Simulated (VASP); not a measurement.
Runs of VASP 6.6.1 on PmSe. It takes space group F-43m (No. 216, cubic). Conventional cell: a = 6.446 Å, b = 6.446 Å, c = 6.446 Å, α = 90.00°, β = 90.00°, γ = 90.00°. Pm (site symmetry -43m) has 4 Se at 2.79 Å as nearest neighbours. Se (site symmetry -43m) has 4 Pm at 2.79 Å as nearest neighbours. The cell comes from a database or a generator and needn't be the stable form of this composition.

```csv
level,spin,U,fixed moment (μB),pressure (GPa),moment (μB)
PBE+U,"collinear, ferromagnetic start",Pm f U = 5 eV,-,(b),5.00
LDA+U,"collinear, zero start",Pm f U = 4 eV,-,2.1,(c)
LDA+U,"collinear, random start",Pm f U = 6 eV,-,1.6,4.67
LDA+U,"collinear, ferromagnetic start",Pm f U = 6 eV,-,1.7,4.67
LDA+U,"collinear, ferromagnetic start",Pm f U = 4 eV,-,2.5,4.91
LDA+U,off,Pm f U = 4 eV,-,(a),-
LDA+U,"collinear, ferromagnetic start",Pm f U = 4 eV,0,1.2,0.00
LDA+U,"collinear, random start",Pm f U = 4 eV,-,1.7,0.93
```

Alike in all rows: task single point; potentials or basis VASP PAW PBE potentials, recommended, but 4f in the valence; cell as given; k mesh 5 × 5 × 5; cutoff (eV) 520; smearing gaussian 0.05 eV.

Estimate the missing entries.

(a) -0.3; (b) 5.8; (c) 4.87.

Caveats: the magnetic or orbital state may not be the lowest (some runs); the PAW data sets were made with another functional, which shifts forces and pressure a little (some runs); an odd number of electrons without spin polarisation forces a metal (some runs); a magnetic or distorted state may lie lower (some runs); moment held away from its start (some runs); the total moment is fixed, so each spin has its own Fermi level (some runs).

Wall times with 2 atoms in the input: LDA+U single point (7 runs), 30 s to 2.8 min each; PBE+U single point, 2.2 min. They ran on one MPI rank of Intel Xeon Platinum 8375C (Ice Lake). Launch command: `mpirun -np 1 vasp_std > vasp.out`. Each time covers all that its run computed. The hosts were shared, so the times are rough.

Checking the settings:

The output of one of the VASP runs behind these results (PmSe, LDA+U, 5×5×5 mesh) holds a warning:

```
Your highest band is occupied at some k-points! Unless you are
performing a calculation for an insulator or semiconductor, without
unoccupied bands, you have included TOO FEW BANDS!! Please increase
the parameter NBANDS in file INCAR to ensure that the highest band
is unoccupied at all k-points. It is always recommended to include
a few unoccupied bands to accelerate the convergence of
molecular-dynamics runs (even for insulators or semiconductors),
since the presence of unoccupied bands improves wavefunction
prediction and helps to suppress 'band-crossings'.
```

With 14 bands the highest one wasn't always empty. A run without an empty band can't tell whether further states should be occupied, and if they should, its results are off.

So the calculation was run again with this line in the INCAR, all else as before:

```
NBANDS = 20
```

The warning no longer appears.

|  | first run | second run |
| --- | --- | --- |
| energy per atom, σ → 0 (eV) | -6.8970 | -6.7669 |
| pressure (GPa) | 2.08 | 2.55 |
| size of the cell's net moment (μB) | 4.87 | 4.91 |

With the change the energy per atom rises by 0.1301 eV and the pressure rises by 0.47 GPa. The second run ends at a higher free energy than the first, so it may have settled in another state. The other settings and the input cell are as before, and weren't tested.

Both runs used VASP 6.6.1, the later one in a build with local bug fixes that don't change this comparison. The second took 48 s on one core of an Intel Xeon 6975P-C, on a shared host.
